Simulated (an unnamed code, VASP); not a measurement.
**Te2Pt: VASP beside the unnamed code**

Wanted: the spread between two codes on one cell, functional and k mesh. The cell is taken from a series of runs on this material, whose earlier steps may have relaxed, scaled, displaced or heated it; both programs get it as it stands.

Program: the unnamed code. Level of theory: plane waves, with VASP 6.6.1 beside it; LDA. Results are calculated unless marked as measured.

## (1) The structure

The cell holds 3 atoms: 1 Pt and 2 Te. Its edges and angles: a = 4.095 Å, b = 3.977 Å, c = 30.424 Å, α = 90.0°, β = 90.0°, γ = 121.0°. Vacuum lies along c.

Coordinates:

```xyz
3
Lattice="4.0950 0.0000 0.0000 -2.0475 3.4100 0.0000 0.0000 0.0000 30.4240" Properties=species:S:1:pos:R:3
Pt    0.0000    0.0000   10.0000
Te    0.0000    2.2990   11.3328
Te    2.0475    1.1110    8.6672
```

## (2) VASP: zone-centre phonons, LDA, pair 1

Second derivatives magnify differences that forces hide, and they need a tight electronic threshold.

Lines of VASP's logs that name or quote its potential files are left out.

File INCAR:

```
SYSTEM = Te2Pt
PREC = Accurate
ENCUT = 500
EDIFF = 1E-08
NELM = 120
ISMEAR = 0
SIGMA = 0.01
LREAL = .FALSE.
ALGO = Normal
GGA = CA
NBANDS = 17
LASPH = .TRUE.
LORBIT = 11
LWAVE = .FALSE.
LCHARG = .FALSE.
ISIF = 2
LDIPOL = .TRUE.
IDIPOL = 3
DIPOL = 0.5 0.5 0.329
LVHAR = .TRUE.
IBRION = 8
GGA_COMPAT = .FALSE.
EFERMI = MIDGAP
NELMDL = -8
KPAR = 2
```

File POSCAR:

```
Te2Pt
1.0
    4.0949991560      0.0000000000      0.0000000000
   -2.0474995780      3.4099743245      0.0000000000
    0.0000000000      0.0000000000     30.4240000000
Pt Te
1 2
Direct
    0.0000000000      0.0000000000      0.3286878780
    0.3370992285      0.6741984570      0.3724937975
    0.6629007715      0.3258015430      0.2848819585
```

File KPOINTS:

```
Automatic mesh
0
Gamma
9 9 1
0 0 0
```

PAW data sets: Pt and Te (LDA family, release 64).

Run with:

```sh
$ mpirun -np 2 vasp_std
```

Numbers of over 12 decimals in the logs are rounded to 6 here.

Output:

```text
[banner, memory and clock lines left out]
running    2 mpi-ranks, on    1 nodes
 distrk:  each k-point on    1 cores,    2 groups
 distr:  one band on    1 cores,    1 groups

 POSCAR found type information on POSCAR PtTe
 POSCAR found :  2 types and       3 ions
 LDA part: xc-table for (Slater(with rela. corr.)+CA(PZ))
 , standard interpolation
 POSCAR, INCAR and KPOINTS ok, starting setup
 FFT: planning ... GRIDC
 FFT: planning ... GRID_SOFT
 FFT: planning ... GRID
 WAVECAR not read
 entering main loop
       N       E                     dE             d eps       ncg     rms          rms(c)
DAV:   1     0.163058918412E+03    0.16306E+03   -0.62725E+03   850   0.856E+02
DAV:   2     0.303832925592E+01   -0.16002E+03   -0.15174E+03  1419   0.146E+02
DAV:   3    -0.161201512654E+02   -0.19158E+02   -0.18995E+02  1068   0.640E+01
DAV:   4    -0.164974187951E+02   -0.37727E+00   -0.37681E+00  1257   0.106E+01
DAV:   5    -0.165026137874E+02   -0.51950E-02   -0.51947E-02  1344   0.120E+00
DAV:   6    -0.165026969088E+02   -0.83121E-04   -0.83121E-04  1327   0.107E-01
DAV:   7    -0.165027001867E+02   -0.32779E-05   -0.32778E-05  1344   0.180E-02
DAV:   8    -0.165027002885E+02   -0.10183E-06   -0.10180E-06  1352   0.221E-03    0.124E+01
DAV:   9    -0.160921112131E+02    0.41059E+00   -0.27276E+00   895   0.141E+01    0.763E+00
DAV:  10    -0.160026602469E+02    0.89451E-01   -0.10762E+00   991   0.949E+00    0.301E+00
DAV:  11    -0.159236946109E+02    0.78966E-01   -0.16295E-01  1090   0.383E+00    0.709E-01
DAV:  12    -0.159207889161E+02    0.29057E-02   -0.42386E-02  1057   0.149E+00    0.286E-01
DAV:  13    -0.159208002775E+02   -0.11361E-04   -0.18328E-03  1138   0.309E-01    0.259E-01
DAV:  14    -0.159209015182E+02   -0.10124E-03   -0.87926E-05  1074   0.603E-02    0.105E-01
[...]
DAV:  25    -0.159210861868E+02   -0.59835E-06   -0.23717E-08   900   0.920E-04    0.424E-04
DAV:  26    -0.159210862965E+02   -0.10964E-06   -0.20326E-09   997   0.436E-04    0.420E-04
DAV:  27    -0.159210864707E+02   -0.17423E-06   -0.11648E-09   855   0.172E-04    0.120E-04
DAV:  28    -0.159210866312E+02   -0.16053E-06   -0.81468E-10   896   0.137E-04    0.280E-04
DAV:  29    -0.159210866831E+02   -0.51860E-07   -0.74729E-11   899   0.575E-05    0.189E-04
DAV:  30    -0.159210867100E+02   -0.26934E-07    0.30044E-10   873   0.337E-05    0.246E-05
DAV:  31    -0.159210867258E+02   -0.15785E-07    0.31024E-10   774   0.244E-05    0.204E-05
DAV:  32    -0.159210867332E+02   -0.73862E-08    0.34602E-10   846   0.123E-05
   1 F= -.15921087E+02 E0= -.15921087E+02  d E =0.000000E+00
 Linear response reoptimize wavefunctions to high precision
DAV:   1    -0.159210867354E+02   -0.22017E-08    0.36945E-10   793   0.101E-05
DAV:   2    -0.159210867354E+02    0.44565E-10    0.37013E-10   857   0.234E-06
 Linear response DOF=           6
 Linear response progress:
  Degree of freedom:   1/  6
       N       E                     dE             d eps       ncg     rms          rms(c)
RMM:   1    -0.256943226668E+00   -0.25694E+00   -0.25425E-01  1540   0.329E+00
RMM:   2    -0.251825155919E+00    0.51181E-02   -0.67270E-03  1284   0.486E-01    0.184E-01
RMM:   3    -0.251755134352E+00    0.70022E-04   -0.31838E-04  1299   0.114E-01    0.112E-01
RMM:   4    -0.252197667731E+00   -0.44253E-03   -0.51718E-04  1348   0.124E-01    0.182E-02
RMM:   5    -0.252147435349E+00    0.50232E-04   -0.30997E-05  1363   0.346E-02    0.817E-03
RMM:   6    -0.252141690830E+00    0.57445E-05   -0.59592E-06  1411   0.131E-02    0.216E-03
RMM:   7    -0.252132397094E+00    0.92937E-05   -0.71858E-07  1470   0.462E-03    0.157E-03
RMM:   8    -0.252126139182E+00    0.62579E-05   -0.66322E-08  1455   0.143E-03    0.596E-04
RMM:   9    -0.252122134484E+00    0.40047E-05   -0.30786E-08  1486   0.930E-04    0.253E-04
RMM:  10    -0.252122898350E+00   -0.76387E-06   -0.27324E-08  1470   0.516E-04    0.425E-05
RMM:  11    -0.252123331331E+00   -0.43298E-06   -0.57453E-08  1541   0.133E-04    0.111E-05
RMM:  12    -0.252123413915E+00   -0.82585E-07   -0.18353E-08  1518   0.333E-05    0.532E-06
RMM:  13    -0.252123423165E+00   -0.92494E-08   -0.31877E-09  1550   0.205E-05    0.379E-06
 first order change of Fermi-energy   0.13383E-02
 force on displaced ion       1 direction 1 : -11.966   0.000   0.000
 Linear response progress:
  Degree of freedom:   2/  6
       N       E                     dE             d eps       ncg     rms          rms(c)
RMM:   1    -0.256733180563E+00   -0.25673E+00   -0.25574E-01  1546   0.330E+00
RMM:   2    -0.251630159374E+00    0.51030E-02   -0.68395E-03  1290   0.492E-01    0.185E-01
RMM:   3    -0.251565441490E+00    0.64718E-04   -0.33672E-04  1320   0.117E-01    0.112E-01
RMM:   4    -0.252036473031E+00   -0.47103E-03   -0.55474E-04  1355   0.129E-01    0.187E-02
RMM:   5    -0.251988118762E+00    0.48354E-04   -0.32585E-05  1393   0.354E-02    0.861E-03
RMM:   6    -0.251981075634E+00    0.70431E-05   -0.68146E-06  1447   0.137E-02    0.279E-03
RMM:   7    -0.251977098895E+00    0.39767E-05   -0.88473E-07  1461   0.479E-03    0.171E-03
RMM:   8    -0.251969831893E+00    0.72670E-05   -0.21541E-08  1482   0.862E-04    0.104E-03
RMM:   9    -0.251962458371E+00    0.73735E-05   -0.42553E-08  1486   0.116E-03    0.145E-04
[...]
RMM:   5    -0.274043667302E+00   -0.27951E-03   -0.39633E-04  1492   0.855E-02    0.368E-02
RMM:   6    -0.274128887795E+00   -0.85220E-04   -0.11735E-05  1513   0.202E-02    0.260E-02
RMM:   7    -0.274308358334E+00   -0.17947E-03   -0.25120E-05  1491   0.193E-02    0.548E-03
RMM:   8    -0.274317991596E+00   -0.96333E-05   -0.74805E-07  1531   0.363E-03    0.428E-03
RMM:   9    -0.274375439873E+00   -0.57448E-04   -0.72271E-06  1495   0.729E-03    0.225E-03
RMM:  10    -0.274398711271E+00   -0.23271E-04   -0.90222E-07  1535   0.263E-03    0.841E-04
RMM:  11    -0.274427208677E+00   -0.28497E-04   -0.15412E-06  1520   0.279E-03    0.446E-04
RMM:  12    -0.274431931268E+00   -0.47226E-05   -0.46513E-07  1576   0.998E-04    0.331E-04
RMM:  13    -0.274433570519E+00   -0.16393E-05   -0.10570E-06  1575   0.128E-03    0.266E-04
RMM:  14    -0.274433721453E+00   -0.15093E-06   -0.60945E-07  1605   0.459E-04    0.153E-04
RMM:  15    -0.274432156857E+00    0.15646E-05    0.36684E-07  1682   0.677E-04    0.156E-04
RMM:  16    -0.274431753382E+00    0.40348E-06   -0.39198E-07  1538   0.127E-04    0.104E-04
RMM:  17    -0.274430536404E+00    0.12170E-05    0.11842E-07  1645   0.198E-04    0.215E-05
RMM:  18    -0.274430070070E+00    0.46633E-06   -0.28774E-07  1610   0.790E-05    0.180E-05
RMM:  19    -0.274429547439E+00    0.52263E-06   -0.96595E-09  1604   0.658E-05    0.644E-06
RMM:  20    -0.274429539733E+00    0.77066E-08   -0.11072E-08  1568   0.242E-05    0.322E-06
 first order change of Fermi-energy   0.60241E-01
 force on displaced ion       1 direction 3 :   0.000  -0.614 -12.944
 Linear response progress:
  Degree of freedom:   4/  6
       N       E                     dE             d eps       ncg     rms          rms(c)
RMM:   1    -0.439101466514E-01   -0.43910E-01    0.36796E-02  3461   0.109E+00
RMM:   2    -0.433501309235E-01    0.56002E-03   -0.20815E-03  2320   0.240E-01    0.904E-02
RMM:   3    -0.432802590433E-01    0.69872E-04   -0.13458E-04  2338   0.637E-02    0.584E-02
RMM:   4    -0.432051640059E-01    0.75095E-04   -0.24878E-05  2386   0.300E-02    0.983E-03
RMM:   5    -0.431945196691E-01    0.10644E-04   -0.20014E-06  2467   0.733E-03    0.443E-03
RMM:   6    -0.431891090949E-01    0.54106E-05   -0.73015E-07  2465   0.248E-03    0.153E-03
RMM:   7    -0.431884766607E-01    0.63243E-06   -0.16394E-07  2509   0.822E-04    0.693E-04
RMM:   8    -0.431883140912E-01    0.16257E-06   -0.83407E-08  2501   0.409E-04    0.283E-04
RMM:   9    -0.431882173131E-01    0.96778E-07   -0.28943E-08  2530   0.142E-04    0.463E-05
RMM:  10    -0.431882071505E-01    0.10163E-07   -0.41091E-08  2529   0.660E-05    0.119E-05
RMM:  11    -0.431882123288E-01   -0.51783E-08   -0.50682E-08  2569   0.265E-05    0.395E-06
 first order change of Fermi-energy  -0.96432E-03
 force on displaced ion       2 direction 1 :  -6.889  -0.001   0.001
 Linear response progress:
  Degree of freedom:   5/  6
       N       E                     dE             d eps       ncg     rms          rms(c)
RMM:   1    -0.434308895946E-01   -0.43431E-01    0.33773E-02  2101   0.109E+00
RMM:   2    -0.427777104749E-01    0.65318E-03   -0.20834E-03  1410   0.239E-01    0.901E-02
RMM:   3    -0.427082674998E-01    0.69443E-04   -0.11828E-04  1414   0.634E-02    0.579E-02
RMM:   4    -0.426336618511E-01    0.74606E-04   -0.27088E-05  1459   0.296E-02    0.965E-03
RMM:   5    -0.426228904373E-01    0.10771E-04   -0.17640E-06  1510   0.764E-03    0.429E-03
RMM:   6    -0.426190913001E-01    0.37991E-05   -0.26876E-07  1507   0.273E-03    0.230E-03
RMM:   7    -0.426171560495E-01    0.19353E-05   -0.57280E-08  1514   0.123E-03    0.921E-04
RMM:   8    -0.426169919815E-01    0.16407E-06   -0.21003E-08  1530   0.548E-04    0.283E-04
RMM:   9    -0.426168668737E-01    0.12511E-06   -0.13066E-08  1556   0.150E-04    0.686E-05
RMM:  10    -0.426168476922E-01    0.19182E-07    0.18723E-09  1542   0.615E-05    0.219E-05
RMM:  11    -0.426168533893E-01   -0.56972E-08    0.28473E-08  1540   0.344E-05    0.606E-06
 first order change of Fermi-energy   0.86182E-01
 force on displaced ion       2 direction 2 :  -0.000  -7.490  -0.201
 Linear response progress:
  Degree of freedom:   6/  6
       N       E                     dE             d eps       ncg     rms          rms(c)
RMM:   1    -0.805260833198E-01   -0.80526E-01    0.89208E-03  2384   0.116E+00
RMM:   2    -0.729397160742E-01    0.75864E-02   -0.34183E-03  1508   0.321E-01    0.228E-01
RMM:   3    -0.703531050208E-01    0.25866E-02   -0.12638E-02  1570   0.393E-01    0.188E-01
RMM:   4    -0.689808892189E-01    0.13722E-02   -0.11653E-03  1449   0.142E-01    0.926E-02
RMM:   5    -0.689217512707E-01    0.59138E-04   -0.27820E-04  1509   0.662E-02    0.216E-02
RMM:   6    -0.689807417388E-01   -0.58990E-04   -0.76201E-06  1513   0.147E-02    0.167E-02
RMM:   7    -0.690701988066E-01   -0.89457E-04   -0.48254E-06  1527   0.874E-03    0.282E-03
RMM:   8    -0.690885107992E-01   -0.18312E-04   -0.64864E-07  1541   0.299E-03    0.213E-03
RMM:   9    -0.691263882112E-01   -0.37877E-04   -0.12732E-06  1479   0.355E-03    0.131E-03
RMM:  10    -0.691691061267E-01   -0.42718E-04   -0.14193E-06  1520   0.306E-03    0.933E-04
RMM:  11    -0.691738439492E-01   -0.47378E-05   -0.29977E-08  1539   0.713E-04    0.678E-04
RMM:  12    -0.691980535138E-01   -0.24210E-04   -0.74203E-07  1594   0.186E-03    0.337E-04
RMM:  13    -0.691979428821E-01    0.11063E-06   -0.19595E-07  1574   0.349E-04    0.247E-04
RMM:  14    -0.692011282113E-01   -0.31853E-05   -0.71854E-07  1655   0.106E-03    0.177E-04
[...]
RMM:  20    -0.691983612435E-01    0.18123E-06   -0.50884E-09  1617   0.390E-05    0.813E-06
RMM:  21    -0.691983441069E-01    0.17137E-07   -0.80507E-09  1450   0.206E-05    0.466E-06
RMM:  22    -0.691983665952E-01   -0.22488E-07   -0.10083E-08  1555   0.203E-05    0.220E-06
RMM:  23    -0.691983886699E-01   -0.22075E-07    0.11764E-08  1365   0.155E-05    0.103E-06
RMM:  24    -0.691984448474E-01   -0.56177E-07    0.13936E-08  1441   0.166E-05    0.777E-07
RMM:  25    -0.691984673978E-01   -0.22550E-07    0.12638E-08  1220   0.151E-05    0.341E-07
RMM:  26    -0.691984898670E-01   -0.22469E-07    0.15525E-08  1372   0.153E-05    0.343E-07
RMM:  27    -0.691984935061E-01   -0.36391E-08    0.18261E-08  1189   0.148E-05    0.109E-07
 first order change of Fermi-energy   0.36024E+00
 force on displaced ion       2 direction 3 :   0.000  -0.201  -9.211
 Linear response finished
```

Parts of OUTCAR (step 2):

```text
ion  position               nearest neighbor table
   1  0.000  0.000  0.329-   3 2.66   2 2.66   3 2.68   3 2.68   2 2.68   2 2.68
   2  0.337  0.674  0.372-   1 2.66   1 2.68   1 2.68   3 3.47   3 3.56   3 3.56
   3  0.663  0.326  0.285-   1 2.66   1 2.68   1 2.68   2 3.47   2 3.56   2 3.56

  LATTYP: Found a base centered orthorhombic cell.
 ALAT       =     4.0949991560
 B/A-ratio  =     1.6654334688
 C/A-ratio  =     7.4295497608

 Subroutine GETGRP returns: Found  4 space group operations
 (whereof  2 operations were pure point group operations)

The static configuration has the point symmetry C_1h.
 The point group associated with its full space group is C_2h.

 Found     25 irreducible k-points:

   k-points           NKPTS =     25   k-points in BZ     NKDIM =     25   number of bands    NBANDS=     17

   dimension x,y,z NGX =    30 NGY =   30 NGZ =  224
   dimension x,y,z NGXF=    60 NGYF=   60 NGZF=  448

   ENCUT  =  500.0 eV  36.75 Ry    6.06 a.u.   7.47  7.25 55.47*2*pi/ulx,y,z

   NELECT =      22.0000    total number of electrons

 k-points in reciprocal lattice and weights: Automatic mesh
   0.00000000  0.00000000  0.00000000       0.012
   0.11111111 -0.00000000  0.00000000       0.049
   0.22222222 -0.00000000  0.00000000       0.049
   0.33333333 -0.00000000  0.00000000       0.049
   0.44444444 -0.00000000  0.00000000       0.049
   0.00000000  0.11111111  0.00000000       0.025
   0.11111111  0.11111111  0.00000000       0.049
   0.22222222  0.11111111  0.00000000       0.049
   0.33333333  0.11111111  0.00000000       0.049
[...]
0.00000000  0.44444444  0.00000000       0.025
   0.11111111  0.44444444  0.00000000       0.025

 dipolmoment           0.000000      0.000000     -0.000000 electrons x Angstroem

 average (electrostatic) potential at core
       1 -77.2988       2 -98.0618       3 -98.0618

  Total       -2.2690790     -0.5409388      0.0729366      0.0000000      0.0029508      0.0000000
  in kB       -8.5573436     -2.0400345      0.2750647      0.0000000      0.0111284      0.0000000
  external PRESSURE =      -3.4407711 kB  Pullay stress =       0.0000000 kB

  energy-cutoff  :      500.00
  volume of cell :      424.84
      direct lattice vectors                 reciprocal lattice vectors
     4.094999156  0.000000000  0.000000000     0.244200295  0.146628670  0.000000000
    -2.047499578  3.409974324  0.000000000     0.000000000  0.293257340  0.000000000
     0.000000000  0.000000000 30.424000000     0.000000000  0.000000000  0.032868788

 POSITION                                       TOTAL-FORCE (eV/Angst)
 -----------------------------------------------------------------------------------
      0.00000      0.00000     10.00000         0.000000      0.000000      0.000000
      0.00000      2.29900     11.33275         0.000000      0.001524      0.032929
      2.04750      1.11097      8.66725        -0.000000     -0.001524     -0.032929
 -----------------------------------------------------------------------------------
    total drift:                                0.000000      0.000001     -0.000002

 Eigenvectors and eigenvalues of the dynamical matrix
 ----------------------------------------------------

   1 f  =    5.513186 THz    34.640367 2PiTHz  183.900076 cm-1    22.800693 meV
             X         Y         Z           dx          dy          dz
      0.000000  0.000000 10.000000    -0.000000   -0.455398   -0.592063
      0.000000  2.298999 11.332751     0.000000    0.281561    0.376511
      2.047500  1.110975  8.667249     0.000000    0.281561    0.376511

   2 f  =    5.249376 THz    32.982802 2PiTHz  175.100332 cm-1    21.709665 meV
             X         Y         Z           dx          dy          dz
      0.000000  0.000000 10.000000    -0.000000   -0.599467    0.449376
      0.000000  2.298999 11.332751     0.000000    0.370607   -0.286358
      2.047500  1.110975  8.667249     0.000000    0.370607   -0.286358

   3 f  =    5.143158 THz    32.315412 2PiTHz  171.557270 cm-1    21.270381 meV
             X         Y         Z           dx          dy          dz
      0.000000  0.000000 10.000000     0.752812   -0.000000    0.000000
      0.000000  2.298999 11.332751    -0.465443    0.000000   -0.000000
      2.047500  1.110975  8.667249    -0.465443    0.000000   -0.000000

   4 f  =    4.706956 THz    29.574679 2PiTHz  157.007163 cm-1    19.466398 meV
             X         Y         Z           dx          dy          dz
      0.000000  0.000000 10.000000     0.000000    0.000000    0.000000
      0.000000  2.298999 11.332751    -0.000000   -0.020876   -0.706799
      2.047500  1.110975  8.667249     0.000000    0.020876    0.706799

   5 f  =    4.036877 THz    25.364447 2PiTHz  134.655727 cm-1    16.695175 meV
             X         Y         Z           dx          dy          dz
      0.000000  0.000000 10.000000     0.000000    0.000000   -0.000000
      0.000000  2.298999 11.332751    -0.000000    0.706799   -0.020876
      2.047500  1.110975  8.667249     0.000000   -0.706799    0.020876

   6 f  =    3.863860 THz    24.277351 2PiTHz  128.884508 cm-1    15.979635 meV
             X         Y         Z           dx          dy          dz
      0.000000  0.000000 10.000000     0.000000    0.000000   -0.000000
      0.000000  2.298999 11.332751    -0.707107   -0.000000    0.000000
      2.047500  1.110975  8.667249     0.707107   -0.000000   -0.000000

   7 f/i=    0.000063 THz     0.000396 2PiTHz    0.002102 cm-1     0.000261 meV
             X         Y         Z           dx          dy          dz
      0.000000  0.000000 10.000000     0.000000   -0.658219    0.000848
      0.000000  2.298999 11.332751     0.000000   -0.532328    0.000686
      2.047500  1.110975  8.667249     0.000000   -0.532328    0.000686

   8 f/i=    0.000172 THz     0.001079 2PiTHz    0.005727 cm-1     0.000710 meV
             X         Y         Z           dx          dy          dz
      0.000000  0.000000 10.000000     0.658236    0.000000   -0.000000
      0.000000  2.298999 11.332751     0.532318    0.000000   -0.000000
      2.047500  1.110975  8.667249     0.532318    0.000000   -0.000000

   9 f/i=    0.077863 THz     0.489227 2PiTHz    2.597225 cm-1     0.322015 meV
             X         Y         Z           dx          dy          dz
      0.000000  0.000000 10.000000    -0.000000    0.000479    0.668971
      0.000000  2.298999 11.332751    -0.000000    0.000914    0.525584
      2.047500  1.110975  8.667249    -0.000000    0.000914    0.525584

 ELASTIC MODULI CONTR FROM IONIC RELAXATION (kBar)
 Direction    XX          YY          ZZ          XY          YZ          ZX
 --------------------------------------------------------------------------------
 XX        -113.4098    -71.5191   -120.9888     -0.0000     47.0694      0.0000
 YY         -71.5191   -139.3971   -127.0421      0.0000    -66.0703     -0.0000
 ZZ        -120.9888   -127.0421   -156.3811     -0.0000     -1.3131      0.0000
 XY          -0.0000      0.0000     -0.0000    -25.4043      0.0000     47.9406
 YZ          47.0694    -66.0703     -1.3131      0.0000   -116.7697     -0.0000
 ZX           0.0000     -0.0000      0.0000     47.9406     -0.0000    -90.4691
 --------------------------------------------------------------------------------

 vacuum level on the upper side and lower side of the slab         2.273         2.273
```

The gap is read on the k-mesh alone, so it is an upper bound where the band edges lie off the mesh. Energies printed during the response cycles are not total energies of the cell.

## Rerun: the dipole correction in a response run

The input of VASP's phonon run in step 2 combines linear response (IBRION = 8) with the dipole correction (LDIPOL). VASP doesn't warn of that, but in this version the combination can spoil the modes that move atoms along the normal.

The rerun leaves the dipole correction out. Changes to INCAR:

```diff
-LDIPOL = .TRUE.
-IDIPOL = 3
-DIPOL = 0.5 0.5 0.329
-LVHAR = .TRUE.
-KPAR = 2
+KPAR = 8
```

KPAR shares the k points among the ranks. The runs of the test:

| run | LDIPOL |
| --- | --- |
| first run | on |
| rerun | off |
| finite displacements | on |

The modes in cm⁻¹, with imaginary ones negative and each column sorted, so that a row need not be the same vibration throughout:

| no. | first run | rerun | finite displacements |
| --- | --- | --- | --- |
| 1 | -2.6 | 0.0 | 0.0 |
| 2 | 0.0 | 0.0 | 0.0 |
| 3 | 0.0 | 0.0 | 0.0 |
| 4 | 128.9 | 128.9 | 128.8 |
| 5 | 134.7 | 134.7 | 134.7 |
| 6 | 157.0 | 157.0 | 156.9 |
| 7 | 171.6 | 171.6 | 171.6 |
| 8 | 175.1 | 175.1 | 175.1 |
| 9 | 183.9 | 183.9 | 184.0 |

Finite displacements (IBRION = 6) are an independent check, and do work with the dipole correction. Row by row, the rerun and that check differ by at most 0.1 cm⁻¹. The first run was on 2 MPI ranks of Intel Xeon Platinum 8259CL at 2.50GHz (Skylake/Cascade Lake), shared host. The new runs used another build of VASP 6.6.1, on 8 MPI ranks of AMD EPYC (Zen 3) in a virtual machine, shared host.

Row by row, the first run and the rerun differ by at most 2.6 cm⁻¹. The other numbers above are still those of the first settings.

(Continued in part 2 of 2.)

[Lines on the potential files, build, host, timing and source positions are cut from VASP's logs without a mark.]

[Logs are printed without paths, hosts, clocks, repeated set-up lines and the standing remarks that a program may print on its own settings, such as how far it seeks lower states.]

[Hosts, paths, dates, database ids (printed as entryN), source tags and the programs' standing remarks are cut or masked in the printed files.]

[VASP runs that did not converge can be left out without a line of their own.]
